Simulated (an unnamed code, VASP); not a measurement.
# W2CSO (W2COS MXene bilayer, AB): VASP beside the unnamed code, part 2 of 2

Wanted: the spread between two codes on one cell, functional and k mesh. The cell is taken from a series of runs on this material, whose earlier steps may have relaxed, scaled, displaced or heated it; both programs get it as it stands.

VASP 6.6.1 and the unnamed code.

So far: The structure; VASP: single point, r2SCAN with D4.

**3. The unnamed code: single point, r2SCAN with D4**

Level of this step: the unnamed code beside VASP: Kohn-Sham DFT, plane waves, r2SCAN with D4 (unnamed code).

The unnamed code runs on its default PAW (the set named soft_2) files.

The same cell, functional, mesh and smearing now go to the unnamed code, which takes its cutoff from its data sets.

The input, input.yaml:

```yaml
crystal:
  lattice:
    - [3.1657545209, 0.0, 0.0]
    - [-1.5828772605, 2.7416238373, 0.0]
    - [0.0, 0.0, 31.056012677]
  atoms:
    - { symbol: S, position: [0.3333333333, 0.6666666667, 0.2897989543] }
    - { symbol: W, position: [0.6666666667, 0.3333333333, 0.3424869222] }
    - { symbol: C, position: [0.0, 0.0, 0.378236787] }
    - { symbol: W, position: [0.3333333333, 0.6666666667, 0.4121701716] }
    - { symbol: O, position: [0.6666666667, 0.3333333333, 0.4475363254] }
    - { symbol: S, position: [0.6666666667, 0.3333333333, 0.5524615986] }
    - { symbol: W, position: [0.0, 0.0, 0.6051018536] }
    - { symbol: C, position: [0.3333333333, 0.6666666667, 0.6409457801] }
    - { symbol: W, position: [0.6666666667, 0.3333333333, 0.6750297488] }
    - { symbol: O, position: [0.0, 0.0, 0.7102010457] }
kpoints:
  mp_grid: { grid: [18, 18, 1] }
  band_path:
    path: [[0, 0, 0], [0.5, 0, 0], [0.33333333, 0.33333333, 0], [0, 0, 0]]
    npoints: 16
hamiltonian:
  xc: r2scan
  dispersion: d4
scf:
  occupations: { method: fermi_dirac, width: 0.02585 }
  convergence: { dr2_threshold: 1.0e-10 }
efield:
  axis: 3
  dipole_correction: true
  ramp_position: 0.97
  ramp_width: 0.06
  amplitude: 0
output:
  dos: { projected: true, e_range: [-6, 5] }
  bader: true
  write_potential: true
  write_density: true
  volumetric_format: npy
  elf: true
```

Command:

```
$ dft run input.yaml --threads 4 --pin off --max-ram 6144MiB --backend cpu --events-out ev --progress --plain --runs-dir out
```

Numbers of over 12 decimals in the logs are rounded to 6 here.

The program printed:

```text
Engine: dft, x86_64-unknown-linux-gnu
Pseudopotentials: kind: paw
Pseudopotential: S, paw, valence charge 6, recommended cutoff 500 eV (meta_gga), S.paw
Pseudopotential: W, paw, valence charge 14, recommended cutoff 500 eV (meta_gga), W.paw
Pseudopotential: C, paw, valence charge 4, recommended cutoff 500 eV (meta_gga), C.paw
Pseudopotential: O, paw, valence charge 6, recommended cutoff 500 eV (meta_gga), O.paw
Functional definition: r2SCAN
  parameter k0 = 0.174
  parameter k1 = 0.065
  parameter a1 = 4.9479
  exchange = r2scan_x(k0 = k0, k1 = k1, a1 = a1)
  correlation = r2scan_c
Crystal: 10 atoms, lattice volume = 269.545 Å³
Basis set: ecut = 500 eV, 6785 PW (Γ), exchange–correlation on 96×96×960 points (64 copies of the dense FFT grid, shifted against one another)
Bands: 54, of which v1, the nominal top of the filled ones, is band 44 counted from 1 (43 counted from 0)
Symmetry: 6 space group operations
Space group: P3m1 (ITA 156), of the structure as read, at distance tolerance 6.5e-5 Å
k-points: 37 of 324 (time reversal used)
Non-local potential: S, projectors of the file, l = 0: 2, l = 1: 2, l = 2: 2
Non-local potential: W, projectors of the file, l = 0: 3, l = 1: 2, l = 2: 2, l = 3: 1
Non-local potential: C, projectors of the file, l = 0: 2, l = 1: 2, l = 2: 1
Non-local potential: O, projectors of the file, l = 0: 2, l = 1: 2, l = 2: 1
PAW form: soft (Blöchl's): semilocal exchange-correlation on the pseudo side does not see the compensation charge
PAW frozen core: S, regenerated for the run's functional (the file was generated under x = pbe(κ = 0.804, μ = 0.219515), c = pbe(β = 0.066725))
PAW frozen core: W, regenerated for the run's functional (the file was generated under x = pbe(κ = 0.804, μ = 0.219515), c = pbe(β = 0.066725))
PAW frozen core: C, regenerated for the run's functional (the file was generated under x = pbe(κ = 0.804, μ = 0.219515), c = pbe(β = 0.066725))
PAW frozen core: O, regenerated for the run's functional (the file was generated under x = pbe(κ = 0.804, μ = 0.219515), c = pbe(β = 0.066725))
PAW one-centre angular grid: S, 302 points (default); XC on 160 Gauss nodes
PAW one-centre angular grid: W, 590 points (default); XC on 160 Gauss nodes
PAW one-centre angular grid: C, 302 points (default); XC on 239 of its mesh's 2573 points in the sphere
PAW one-centre angular grid: O, 302 points (default); XC on 160 Gauss nodes
Initial density: superposition of atomic densities (neutral atoms: chi_scale 0, normalization atom), corrected by the library's trained network
Initial wavefunctions: pseudopotential atomic-orbital guess
Functional: x = r2scan, c = r2scan; τ floored in thin density (d = 2e-4 eV/Å³)
SCF iter   1: F=—  HF=-45043.013072 eV  |F-HF|=—  |Δ(HF+E_count)|=         —  Δρ=1.05e-2  dr2=7.05e-1  dr2_τ=6.95e-1  ethr=1.77e-3  p=-0.023 e·Å  D=-1.51e-2 V/Å  ΔV_dip=0.47 eV  dr2_dipole=1.74e-1  V_vac-E_F(+/−)=5.75/5.28 eV  ⟨swp⟩=9.5  Hψ=10776  notcnv=0  defer=5
efield: sawtooth ramp at fractional position 0.9700 (set: `efield.ramp_position`, or a place that a band, a saddle search or an elastic batch's reference lends), width 0.0600; the density the first Hamiltonian is built on has a dipole p = -0.023 e·Å; the dipole correction subtracts the counter field D = -1.51e-2 V/Å, which shifts the + side's vacuum level by +0.47 eV against the − side's; the planar-averaged density in the ramp window peaks in size at 1.5e-5 e/Å³
preconditioner: auto → LDOS  [metal: Δε(μ)=0.007 eV  Ē_g=9.242 eV  σ=0.026 eV  W_gap=0.06  n_scr=22 (ndim 8)  ℏωp=16.9 eV  f_vac=0.509  D(μ)=3.33/eV (n_scr^D=14)  β→1.0]
SCF iter   2: F=—  HF=-45043.219889 eV  |F-HF|=—  |Δ(HF+E_count)|=   2.07e-1  Δρ=5.87e-3  dr2=1.05e-1  dr2_τ=2.39e-2  ethr=8.01e-4  p=-0.031 e·Å  D=-2.08e-2 V/Å  ΔV_dip=0.64 eV  dr2_dipole=1.73e-4  V_vac-E_F(+/−)=5.79/5.15 eV  ⟨swp⟩=2.7  Hψ=3722  notcnv=0  defer=88
SCF iter   3: F=—  HF=-45043.211692 eV  |F-HF|=—  |Δ(HF+E_count)|=   8.20e-3  Δρ=1.96e-3  dr2=1.45e-2  dr2_τ=1.05e-3  ethr=1.19e-4  p=-0.041 e·Å  D=-2.72e-2 V/Å  ΔV_dip=0.85 eV  dr2_dipole=3.81e-5  V_vac-E_F(+/−)=5.88/5.04 eV  ⟨swp⟩=2.9  Hψ=3414  notcnv=0  defer=88
SCF iter   4: F=—  HF=-45043.209399 eV  |F-HF|=—  |Δ(HF+E_count)|=   2.29e-3  Δρ=2.86e-4  dr2=3.11e-4  dr2_τ=5.35e-5  ethr=1.65e-5  p=-0.038 e·Å  D=-2.52e-2 V/Å  ΔV_dip=0.78 eV  dr2_dipole=4.97e-7  V_vac-E_F(+/−)=5.87/5.09 eV  ⟨swp⟩=3.1  Hψ=3691  notcnv=0  defer=88
SCF iter   5: F=—  HF=-45043.209491 eV  |F-HF|=—  |Δ(HF+E_count)|=   9.24e-5  Δρ=1.05e-4  dr2=9.95e-5  dr2_τ=5.21e-6  ethr=3.54e-7  p=-0.039 e·Å  D=-2.59e-2 V/Å  ΔV_dip=0.80 eV  dr2_dipole=5.19e-5  V_vac-E_F(+/−)=5.88/5.07 eV  ⟨swp⟩=3.2  Hψ=4200  notcnv=0  defer=88
SCF iter   6: F=—  HF=-45043.209507 eV  |F-HF|=—  |Δ(HF+E_count)|=   1.63e-5  Δρ=5.30e-5  dr2=1.49e-5  dr2_τ=7.83e-7  ethr=1.13e-7  p=-0.038 e·Å  D=-2.57e-2 V/Å  ΔV_dip=0.80 eV  dr2_dipole=5.20e-6  V_vac-E_F(+/−)=5.88/5.08 eV  ⟨swp⟩=2.2  Hψ=2607  notcnv=0  defer=88
SCF iter   7: F=—  HF=-45043.209514 eV  |F-HF|=—  |Δ(HF+E_count)|=   6.60e-6  Δρ=1.97e-5  dr2=1.98e-6  dr2_τ=6.12e-8  ethr=1.70e-8  p=-0.038 e·Å  D=-2.56e-2 V/Å  ΔV_dip=0.80 eV  dr2_dipole=5.47e-7  V_vac-E_F(+/−)=5.88/5.08 eV  ⟨swp⟩=2.0  Hψ=2855  notcnv=0  defer=88
SCF iter   8: F=—  HF=-45043.209363 eV  |F-HF|=—  |Δ(HF+E_count)|=   1.51e-4  Δρ=5.58e-6  dr2=9.10e-8  dr2_τ=3.94e-9  ethr=2.25e-9  p=-0.038 e·Å  D=-2.56e-2 V/Å  ΔV_dip=0.80 eV  dr2_dipole=5.53e-12  V_vac-E_F(+/−)=5.88/5.08 eV  ⟨swp⟩=2.6  Hψ=3758  notcnv=0  defer=88
SCF iter   9: F=—  HF=-45043.209363 eV  |F-HF|=—  |Δ(HF+E_count)|=   8.95e-8  Δρ=1.24e-6  dr2=3.64e-9  dr2_τ=4.69e-10  ethr=1.03e-10  p=-0.038 e·Å  D=-2.56e-2 V/Å  ΔV_dip=0.80 eV  dr2_dipole=1.88e-10  V_vac-E_F(+/−)=5.88/5.08 eV  ⟨swp⟩=2.4  Hψ=3750  notcnv=0  defer=88
SCF iter  10: F=—  HF=-45043.209363 eV  |F-HF|=—  |Δ(HF+E_count)|=   7.07e-9  Δρ=5.02e-7  dr2=9.74e-10  dr2_τ=8.35e-11  ethr=4.14e-12  p=-0.038 e·Å  D=-2.56e-2 V/Å  ΔV_dip=0.80 eV  dr2_dipole=9.53e-11  V_vac-E_F(+/−)=5.88/5.08 eV  ⟨swp⟩=3.1  Hψ=4064  notcnv=0  defer=88
SCF iter  11: F=—  HF=-45043.209363 eV  |F-HF|=—  |Δ(HF+E_count)|=  7.20e-10  Δρ=1.27e-7  dr2=1.20e-10  dr2_τ=6.97e-12  ethr=1.11e-12  p=-0.038 e·Å  D=-2.56e-2 V/Å  ΔV_dip=0.80 eV  dr2_dipole=1.93e-12  V_vac-E_F(+/−)=5.88/5.08 eV  ⟨swp⟩=2.5  Hψ=3525  notcnv=0  defer=88
SCF iter  12: F=-45043.209363 eV  HF=-45043.209363 eV  |F-HF|=2.91e-10  |Δ(HF+E_count)|=  6.98e-10  Δρ=2.80e-8  dr2=8.85e-12  dr2_τ=9.46e-13  ethr=1.00e-12  p=-0.038 e·Å  D=-2.56e-2 V/Å  ΔV_dip=0.80 eV  dr2_dipole=5.91e-13  V_vac-E_F(+/−)=5.88/5.08 eV  ⟨swp⟩=11.6  Hψ=5996  notcnv=0
SCF 1 converged in 12 iterations: F = -45043.209363 eV  dr2 = 8.85e-12
  greatest PAW one-centre occupation: 0.999 electrons in one spin orbital (limit 2), on the W atom at site 8 (counted from 0), in its partial waves of l = 0
NSCF: frozen V_eff on 49 k-points
efield: sawtooth ramp at fractional position 0.9700 (kept from the solve that this one continues, or follows in the run), width 0.0600; the density the first Hamiltonian is built on has a dipole p = -0.038 e·Å; the dipole correction subtracts the counter field D = -2.56e-2 V/Å, which shifts the + side's vacuum level by +0.80 eV against the − side's; the planar-averaged density in the ramp window peaks in size at 6.2e-7 e/Å³
WARN: The output density's exchange-correlation potential varies sharply where the density is thin. Do not read a vacuum level from v_tot or v_xc, or from such a field of the output density. On a cell that repeats whose density bears no net charge and no dipole along the vacuum's axis use v_es (v_loc + v_h of the components); under efield.dipole_correction with no amplitude use v_es + v_field, which holds any externa [...]
SCF converged after 12 iterations
Free energy (F): -45043.209363 eV
Harris-Foulkes:  -45043.209363 eV  (|F-HF|=2.91e-10)
Internal energy: -45043.201864 eV  (E = F + TS)
E sigma→0 (E₀):  -45043.205614 eV
Entropy (-TS):   -0.007499 eV (-0.750 meV/atom)
Fermi energy:    4.592278 eV
Dipole field:    D = -0.025625 V/Å  (p = -0.038170 e·Å, saw-weighted, corrected)
Work function:   Φ+ = 5.8764 eV   Φ− = 5.0806 eV
Levels:          The Fermi level and band energies are counted from a zero that moves with the ramp; work functions are not
--- Per-component energies (eV) ---
  E_band       = -1614.101604
  E_kinetic    = 2557.826859
  E_local      = -117095.311650  (includes V_loc(G=0)·N_el)
  E_nonlocal   = 207.150940
  E_hartree    = 57417.690455
  E_xc         = -1423.908466
  E_vxc        = -1574.259117  (∫ρ·V_xc dr)
  E_paw        = -36111.805625  (= ΣΔE_a)
  E_vpaw       = -628.502056  (= ΣTr[D̂ρ^β])
  E_aug_tail   = 0.001799  (compensation charges beyond the density's cutoff)
  E_vtau       = 83.161477  (kinetic-family band-sum trace: ∫τ·v_τ [+ j·A + Jᵃ·Aᵃ] dr)
  E_efield     = 0.000489  (sawtooth field / dipole correction)
  E_vefield    = 0.449617  (∫n·V_field dr)
  E_ewald      = 49409.007060
  E_disp       = -1.168967  (pairwise vdW)
  E_core_change = -2.684758  (= ΣΔE_core)
  E_smearing   = -0.007499  (= −TS)
  E_closure    = 0.000000  (closes the sum)
  Σ components = -45043.209363   (vs F -45043.209363, Δ=0.00e0)
--- Band table (eV; the first three rows and the last of 37) ---
  k-point 0: bands = [... 40 lower, 3.1623, 3.1623, 3.2038, 3.2038, 3.4838, 3.5854, 5.3403, 5.3403, ... 6 higher]
  k-point 1: bands = [... 40 lower, 2.8908, 2.9435, 3.2699, 3.3134, 3.7505, 3.8289, 5.3788, 5.3884, ... 6 higher]
  k-point 2: bands = [... 40 lower, 2.5171, 2.5746, 3.4653, 3.5107, 4.0699, 4.1513, 5.4531, 5.4609, ... 6 higher]
  k-point 36: bands = [... 40 lower, 3.6553, 3.7056, 3.8946, 3.9288, 4.2677, 4.3014, 6.1467, 6.1669, ... 6 higher]
--- Bader charges: 10 sites ---
  site symbol  charge [e]  shift [e]
     0      S     -0.7711     0.0018
     1      W      1.6301     0.0037
     2      C     -1.7501     0.0036
     3      W      2.0486     0.0023
     4      O     -1.1825     0.0006
     5      S     -0.7484     0.0018
     6      W      1.6334     0.0037
     7      C     -1.7534     0.0036
     8      W      2.0628     0.0023
     9      O     -1.1694     0.0006
  estimated error of the sums over rays = 8.7e-4 e
```

The job ended after 73 s (4 threads of Intel Xeon Platinum 8488C (Sapphire Rapids), shared host; peak memory 1.6 GiB).

**4. Side by side**

Known differences besides the potentials themselves: VASP keeps PBE cores, the unnamed code makes them for the functional; the data sets hold 88 valence electrons in the unnamed code (on its default PAW (the set named soft_2) files) and 56 in VASP; the cutoff is 500 eV in the unnamed code and 580 eV in VASP. Total energies have different zeros and are not compared.

Compared:

```tsv
quantity	unnamed code	VASP	difference
work function, lower of the two faces (eV)	5.08	5.07	+0.01
work function, higher of the two faces (eV)	5.88	5.99	-0.11
```

VASP's last cycles still show a density residual of 5e-03, so its state may not be settled. Where the cell holds vacuum, a pressure given here is an average over it and none of the material.

**5. What came out**

| Property | Result |
| --- | --- |
| difference in work function, higher of the two faces (single point, r2SCAN with D4) | -0.11 eV |

In words: The difference in work function, higher of the two faces is -0.11 eV (single point, r2SCAN with D4). The data sets hold unlike numbers of valence electrons (88 in the unnamed code and 56 in VASP), so part of the differences may come from the potentials. VASP runs on this material, other cells and data sets included, that failed, at least at their first try: single point, r2SCAN (not converged). How closely two codes agree says nothing of how well the functional describes the real material.

[Lines on the potential files, build, host, timing and source positions are cut from VASP's logs without a mark.]

[Logs are printed without paths, hosts, clocks, repeated set-up lines and the standing remarks that a program may print on its own settings, such as how far it seeks lower states.]

[Hosts, paths, dates, database ids (printed as entryN), source tags and the programs' standing remarks are cut or masked in the printed files.]

[VASP runs that did not converge can be left out without a line of their own.]
